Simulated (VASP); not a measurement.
# Mg3Si4H2O12 (Talc) with PBEsol: from relaxation to properties, part 7 of 7

Aim: relax Mg3Si4H2O12 (Talc), then compute properties on the relaxed cell. The start is a cell from a database of measured crystal structures.

VASP 6.6.1; PBEsol; plane waves and PAW (Mg, Si, H, O).

So far, gap on the k-mesh (eV): step 2 (full relaxation (PBEsol)) 5.22; step 3 (second relaxation) 5.23; step 4 (density, ELF and potential (PBEsol)) 5.23; step 6 (density of states (PBEsol)) 5.23.

### Step 7. Dielectric tensor and Born charges (PBEsol) (continued)

Born effective charge (e), principal values of the symmetric part by kind of site:

| atom | atoms with these values | low | middle | high | mean |
| --- | --- | --- | --- | --- | --- |
| Mg1 | 1 | 1.76 | 2.03 | 2.04 | 1.94 |
| Mg2 | 2 | 1.79 | 2.01 | 2.03 | 1.94 |
| Si4 | 2 | 2.61 | 3.42 | 3.45 | 3.16 |
| Si6 | 2 | 2.64 | 3.41 | 3.44 | 3.16 |
| H8 | 2 | 0.17 | 0.49 | 0.49 | 0.39 |
| O10 | 4 | -1.84 | -1.55 | -1.55 | -1.65 |
| O12 | 2 | -1.48 | -1.48 | -1.02 | -1.33 |
| O16 | 4 | -2.81 | -1.15 | -1.05 | -1.67 |
| O18 | 2 | -2.82 | -1.10 | -1.06 | -1.66 |

In full for O16:

```
-2.37  0.76  0.02
 0.76 -1.50  0.02
 0.03  0.02 -1.15
```

The Born charges sum to zero; the printed set may have that rule imposed, so this is no test. The Born charge of O depends strongly on direction, from -2.82 to -1.02 e, beside a nominal -2.

### Step 8. Optical spectrum (PBEsol)

LOPTICS sums transitions from filled to empty bands. NBANDS is raised for it.

File INCAR:

```
SYSTEM = Mg3Si4H2O12
PREC = Accurate
ENCUT = 520
EDIFF = 1E-06
NELM = 100
ISMEAR = 0
SIGMA = 0.05
LREAL = Auto
ALGO = Fast
GGA = PS
NBANDS = 216
LORBIT = 11
LWAVE = .FALSE.
LCHARG = .FALSE.
KPAR = 8
LOPTICS = .TRUE.
NEDOS = 1500
CSHIFT = 0.1
```

File POSCAR:

```
Mg3Si4H2O12
1.0
    5.3062335910      0.0013240405     -0.0001091413
    2.6470423934      4.5986763247     -0.0015736300
    1.4318331714      0.0756363837      9.5094615427
Mg Si H O
3 4 2 12
Direct
    0.0000000000      0.0000000000      0.0000000000
    0.3327420992      0.3336679293      0.0000812906
    0.6672579008      0.6663320707      0.9999187094
    0.2588204334      0.9949050573      0.2864523463
    0.7411795666      0.0050949427      0.7135476537
    0.5917058925      0.3284551229      0.2865506526
    0.4082941075      0.6715448771      0.7134493474
    0.9434739278      0.6652340162      0.2123475983
    0.0565260722      0.3347659838      0.7876524017
    0.6360072144      0.3314487828      0.1148851598
    0.3639927856      0.6685512172      0.8851148402
    0.9712554959      0.6652151427      0.1100001432
    0.0287445041      0.3347848573      0.8899998568
    0.3041166327      0.9974337901      0.1148362639
    0.6958833673      0.0025662099      0.8851637361
    0.9101067275      0.1379290169      0.3444879478
    0.0898932725      0.8620709831      0.6555120522
    0.3873804087      0.1831632470      0.3453335116
    0.6126195913      0.8168367530      0.6546664884
    0.4327805601      0.6607877724      0.3450296409
    0.5672194399      0.3392122276      0.6549703591
```

File KPOINTS:

```
Automatic mesh
0
Gamma
6 6 3
0 0 0
```

PAW data sets: Mg, Si, H and O (PBE family, release 64).

Run with:

```sh
$ mpirun -np 8 vasp_std
```

Log:

```text
[... set-up lines as in an earlier step ...]
 entering main loop
       N       E                     dE             d eps       ncg     rms          rms(c)
DAV:   1     0.464299437458E+03    0.46430E+03   -0.37871E+04 24368   0.410E+02
DAV:   2    -0.146767292494E+03   -0.61107E+03   -0.58073E+03 28880   0.146E+02
DAV:   3    -0.170001865992E+03   -0.23235E+02   -0.22917E+02 28520   0.237E+01
DAV:   4    -0.170145494744E+03   -0.14363E+00   -0.14360E+00 28056   0.187E+00
DAV:   5    -0.170146475687E+03   -0.98094E-03   -0.98093E-03 27968   0.150E-01    0.310E+01
RMM:   6    -0.153027464299E+03    0.17119E+02   -0.87703E+00 24225   0.433E+00    0.115E+01
RMM:   7    -0.152737999419E+03    0.28946E+00   -0.23550E-01 26934   0.828E-01    0.688E+00
RMM:   8    -0.152622892202E+03    0.11511E+00   -0.22233E-01 27384   0.932E-01    0.112E+00
RMM:   9    -0.152601152760E+03    0.21739E-01   -0.23063E-02 28743   0.218E-01    0.433E-01
RMM:  10    -0.152605277391E+03   -0.41246E-02   -0.26611E-03 27694   0.833E-02    0.153E-01
RMM:  11    -0.152605285338E+03   -0.79474E-05   -0.41713E-04 28166   0.404E-02    0.626E-02
RMM:  12    -0.152605371672E+03   -0.86334E-04   -0.12108E-04 27593   0.167E-02    0.222E-02
RMM:  13    -0.152605397691E+03   -0.26019E-04   -0.19352E-05 28233   0.842E-03    0.241E-02
RMM:  14    -0.152605392098E+03    0.55931E-05   -0.62770E-06 28932   0.404E-03    0.333E-03
RMM:  15    -0.152605392529E+03   -0.43090E-06   -0.60423E-07 26074   0.151E-03
   1 F= -.15260539E+03 E0= -.15260539E+03  d E =-.168937E-10
 optical routines
 imaginary and real dielectric function
 recalculating local potential from charge density
 direction            1
 direction            2
 direction            3
```

The job ended after 10 min (8 MPI ranks of Intel Xeon Platinum 8259CL at 2.50GHz (Skylake/Cascade Lake), shared host; peak memory 21 GiB).

Parts of OUTCAR (step 8):

```text
   k-points           NKPTS =     56   k-points in BZ     NKDIM =     56   number of bands    NBANDS=    216

   NELECT =      96.0000    total number of electrons

 E-fermi :   1.2811

 k-point     1 :       0.0000    0.0000    0.0000
  band No.  band energies     occupation
    ...
     44       0.6043      2.00000
     45       1.0417      2.00000
     46       1.0495      2.00000
     47       1.0535      2.00000
     48       1.0708      2.00000
     49       6.2967      0.00000
     50       7.7469      0.00000
     51       9.2138      0.00000
     52       9.3184      0.00000
     53       9.9269      0.00000
    ...

  Total        0.0260423      0.0415326      0.0367823      0.0156095     -0.0087736      0.0014140
  in kB        0.1798350      0.2868034      0.2540006      0.1077911     -0.0605862      0.0097643
  external PRESSURE =       0.2402130 kB  Pullay stress =       0.0000000 kB

 POSITION                                       TOTAL-FORCE (eV/Angst)
 -----------------------------------------------------------------------------------
      0.00000      0.00000      0.00000        -0.000000      0.000000      0.000000
      2.64896      1.53488      0.00021        -0.000523      0.000403     -0.000798
      6.73615      3.14076      9.50757         0.000523     -0.000403      0.000798
      4.41707      4.59726      2.72241        -0.003688      0.002243     -0.005152
      4.96804      0.07838      6.78537         0.003688     -0.002243      0.005152
      4.41946      1.53292      2.72436         0.001203     -0.001560     -0.006532
      4.96565      3.14272      6.78342        -0.001203      0.001560      0.006532
      7.07124      3.07651      2.01816         0.004432      0.000142     -0.003596
      2.31387      1.59913      7.48962        -0.004432     -0.000142      0.003596
      4.41666      1.53376      1.09191        -0.001471     -0.000176     -0.000506
      4.96845      3.14188      8.41587         0.001471      0.000176      0.000506
      7.07206      3.06872      1.04489         0.000184      0.001569      0.005021
      2.31305      1.60692      8.46289        -0.000184     -0.001569     -0.005021
      4.41839      4.59596      1.09043        -0.000128      0.001102     -0.003650
      4.96672      0.07967      8.41735         0.000128     -0.001102      0.003650
      5.68759      0.66155      3.27558        -0.002143      0.000121     -0.003433
      3.69752      4.01409      6.23220         0.002143     -0.000121      0.003433
      3.03483      0.86894      3.28361        -0.001446     -0.000299     -0.000521
      6.35028      3.80670      6.22417         0.001446      0.000299      0.000521
      4.53959      3.06542      3.27996        -0.000088     -0.001127     -0.000869
      4.84552      1.61022      6.22782         0.000088      0.001127      0.000869
 -----------------------------------------------------------------------------------
    total drift:                                0.000000      0.000000      0.000000

  FREE ENERGIE OF THE ION-ELECTRON SYSTEM (eV)
  ---------------------------------------------------
  free  energy   TOTEN  =      -152.6053925289 eV

  energy  without entropy=     -152.6053925289  energy(sigma->0) =     -152.60539253

 plasma frequency squared (from intraband transitions) (eV^2)
  --------------------------------------------------------------------------------------
       0.000      -0.000      -0.000
      -0.000       0.000      -0.000
      -0.000      -0.000       0.000

[... 7 parts as in an earlier step ...]

[... 9 further parts left out ...]
```

These are independent-particle spectra without excitons or local fields. Their onset and peaks carry the functional's gap error, and fine structure and low peaks depend on the mesh and on CSHIFT.

This step gave:

```
bands                : 216
irreducible k-points : 56
Fermi energy         : 1.281 eV
pressure             : 0.02402 GPa
```

Imaginary dielectric function against photon energy; read off at these points:

| photon energy (eV) | xx | yy | zz |
| --- | --- | --- | --- |
| 0.00 | 0 | 0 | 0 |
| 0.50 | 0.00130 | 0.00130 | 0.00120 |
| 1.00 | 0.00264 | 0.00264 | 0.00239 |
| 1.50 | 0.00414 | 0.00414 | 0.00369 |
| 2.00 | 0.00573 | 0.00573 | 0.00513 |
| 2.50 | 0.00767 | 0.00767 | 0.00667 |
| 3.00 | 0.00994 | 0.00994 | 0.00856 |
| 3.50 | 0.0130 | 0.0130 | 0.0108 |
| 4.00 | 0.0174 | 0.0174 | 0.0137 |
| 4.50 | 0.0252 | 0.0253 | 0.0177 |
| 5.00 | 0.0552 | 0.0565 | 0.0237 |
| 5.50 | 0.236 | 0.243 | 0.0359 |
| 6.00 | 0.457 | 0.445 | 0.105 |
| 6.50 | 0.463 | 0.453 | 0.271 |
| 7.00 | 0.535 | 0.509 | 0.567 |
| 7.50 | 0.854 | 0.856 | 0.786 |
| 8.00 | 1.02 | 0.979 | 0.994 |
| 8.50 | 1.34 | 1.33 | 1.17 |
| 9.00 | 2.08 | 2.08 | 1.44 |
| 9.50 | 2.81 | 2.61 | 1.80 |
| 10.00 | 3.70 | 4.01 | 2.98 |
| 10.28 | 3.34 | 3.60 | 3.73 |
| 10.50 | 3.17 | 2.85 | 3.62 |
| 11.00 | 2.36 | 2.23 | 3.55 |
| 11.50 | 1.96 | 2.00 | 3.52 |
| 12.00 | 1.95 | 2.12 | 3.09 |
| 12.50 | 2.43 | 2.39 | 2.57 |
| 13.00 | 3.48 | 3.41 | 2.43 |
| 13.39 | 3.95 | 3.84 | 2.37 |
| 13.50 | 3.85 | 3.79 | 2.22 |
| 14.00 | 2.84 | 2.95 | 2.25 |
| 14.50 | 3.01 | 2.98 | 2.14 |
| 15.00 | 2.64 | 2.64 | 2.48 |
| 15.50 | 2.09 | 2.07 | 3.00 |
| 16.00 | 1.68 | 1.71 | 2.66 |
| 16.50 | 1.63 | 1.60 | 2.85 |
| 16.71 | 1.70 | 1.60 | 3.11 |
| 17.00 | 1.70 | 1.65 | 2.64 |
| 17.50 | 1.73 | 1.73 | 2.85 |
| 18.00 | 1.73 | 1.74 | 2.02 |
| 18.50 | 1.71 | 1.72 | 1.46 |
| 19.00 | 1.45 | 1.44 | 1.14 |
| 19.50 | 1.39 | 1.31 | 0.842 |
| 20.00 | 1.20 | 1.22 | 0.773 |
| 20.50 | 0.976 | 0.994 | 0.705 |
| 21.00 | 0.843 | 0.853 | 0.746 |
| 21.50 | 0.727 | 0.746 | 0.736 |
| 22.00 | 0.712 | 0.740 | 0.690 |
| 22.50 | 0.680 | 0.709 | 0.632 |
| 23.00 | 0.674 | 0.667 | 0.558 |
| 23.50 | 0.553 | 0.568 | 0.557 |
| 24.00 | 0.486 | 0.465 | 0.490 |
| 24.50 | 0.461 | 0.421 | 0.469 |

Real dielectric function against photon energy:

| photon energy (eV) | xx | yy | zz |
| --- | --- | --- | --- |
| 0 | 2.68 | 2.68 | 2.67 |
| 1 | 2.70 | 2.70 | 2.68 |
| 2 | 2.74 | 2.74 | 2.72 |
| 3 | 2.82 | 2.82 | 2.79 |
| 4 | 2.95 | 2.95 | 2.90 |
| 5 | 3.22 | 3.22 | 3.08 |
| 6 | 3.31 | 3.32 | 3.44 |
| 7 | 3.64 | 3.64 | 3.83 |
| 8 | 3.82 | 3.80 | 3.83 |
| 9 | 4.37 | 4.36 | 4.07 |
| 10 | 3.01 | 2.93 | 4.52 |
| 11 | 1.62 | 1.78 | 2.57 |
| 12 | 2.24 | 2.28 | 1.29 |
| 13 | 2.54 | 2.47 | 1.38 |
| 14 | 0.917 | 0.954 | 1.30 |
| 15 | 0.228 | 0.129 | 1.60 |
| 16 | 0.173 | 0.164 | 0.730 |
| 17 | 0.437 | 0.506 | 0.0661 |
| 18 | 0.303 | 0.316 | -0.826 |
| 19 | 0.0272 | 0.00718 | -0.648 |
| 20 | -0.0948 | -0.0501 | -0.150 |
| 21 | 0.0188 | -3.8e-4 | 0.103 |
| 22 | 0.180 | 0.192 | 0.131 |
| 23 | 0.211 | 0.173 | 0.235 |
| 24 | 0.271 | 0.235 | 0.271 |

Its static limit, 2.68, stands beside 2.55 from the response with local fields; local fields, the finite band count and the meshes make the difference. The mean of ε2 over directions passes 5 % of its top at 5.57 eV, against a least direct gap of 5.23 eV on this mesh, so the first direct transitions are weak, forbidden or few.

### Step 9. Summary of results

```yaml
relaxed_volume: 11.05 Å³/atom
relaxed_conventional_cell_a_b_c: 5.306, 5.306, 9.617 Å; angles 81.4, 85.4, 60.1°
space_group_after_relaxing_within_0p02_a: P-1 (No. 2)
band_gap: 5.23 eV, direct
gap_among_the_points_of_the_dos_mesh_alone_an_upper_bound: 5.23 eV
electronic_dielectric_constant_mean: 2.55
strongest_peak_of_eps_2_mean_over_directions: 10.1 eV
eps_1_at_zero_frequency_no_local_fields_mean: 2.68
```

With PBEsol, Mg3Si4H2O12 (Talc) relaxes to 11.05 Å³/atom in space group P-1 (held by the symmetry of the run) and has a direct gap of 5.23 eV. Against the listed cell the volume lies +2.3 %. Bands along the symmetry lines (PBEsol): The path shows a direct gap of 5.23 eV (valence top at Γ, conduction bottom at Γ). Dielectric tensor and Born charges (PBEsol): The principal values of the electronic dielectric tensor with local fields are 2.41, 2.62 and 2.62. Dielectric tensor and Born charges (PBEsol): Mean Born effective charge: Mg1 1.94, Mg2 1.94, Si4 3.16, Si6 3.16, H8 0.39, O10 -1.65 e. Semilocal functionals usually underestimate gaps. The bonds form layers, and without a dispersion term the spacing between them, and what depends on it, is unreliable. No search among competing phases was made, and a listed structure need not be the one stable at ambient conditions. All values are for a static lattice at zero temperature.

### A check: projectors in real space

The log of the dielectric run of Mg3Si4H2O12 at PBEsol has this warning:

```text
 -----------------------------------------------------------------------------
|                                                                             |
|           W    W    AA    RRRRR   N    N  II  N    N   GGGG   !!!           |
|           W    W   A  A   R    R  NN   N  II  NN   N  G    G  !!!           |
|           W    W  A    A  R    R  N N  N  II  N N  N  G       !!!           |
|           W WW W  AAAAAA  RRRRR   N  N N  II  N  N N  G  GGG   !            |
|           WW  WW  A    A  R   R   N   NN  II  N   NN  G    G                |
|           W    W  A    A  R    R  N    N  II  N    N   GGGG   !!!           |
|                                                                             |
|     Linear response in principle supports LREAL = Auto (or                  |
|     LREAL=.TRUE.). However, in some cases we have found that the            |
|     real-space projection is not sufficiently accurate.                     |
|     I strongly recommend that you switch it off by setting                  |
|     LREAL=.FALSE.                                                           |
|                                                                             |
 -----------------------------------------------------------------------------
```

Projectors in real space are an approximation that saves time in large cells, and a response is more sensitive to it than an energy is.

The rerun applies the projectors in reciprocal space. Changes to INCAR:

```diff
-LREAL = Auto
+LREAL = .FALSE.
-KPAR = 8
+KPAR = 1
```

VASP rounds the bands to 80 for these ranks. The runs of the test:

| run | LREAL | gap (eV) | ε∞ xx | ε∞ zz | Born charge xx of the first Si (e) | wall time |
| --- | --- | --- | --- | --- | --- | --- |
| first run | Auto | 5.226 | 2.621 | 2.410 | 3.449 | 49 min |
| rerun | off | 5.226 | 2.621 | 2.410 | 3.449 | 58 min |

The first run was on 8 MPI ranks of Intel Xeon Platinum 8259CL at 2.50GHz (Skylake/Cascade Lake), shared host. The rerun used another build of VASP 6.6.1, on 16 MPI ranks of AMD EPYC (Zen 3) in a virtual machine, shared host.

The tabulated results hardly change.

[Lines on the potential files, build, host, timing and source positions are cut from VASP's logs without a mark.]

[Logs are printed without paths, hosts, clocks, repeated set-up lines and the standing remarks that a program may print on its own settings, such as how far it seeks lower states.]

[Hosts, paths, dates, database ids (printed as entryN), source tags and the programs' standing remarks are cut or masked in the printed files.]

[In band tables of VASP the shares of atoms and orbitals are scaled to a sum of 1 inside the atoms' spheres.]
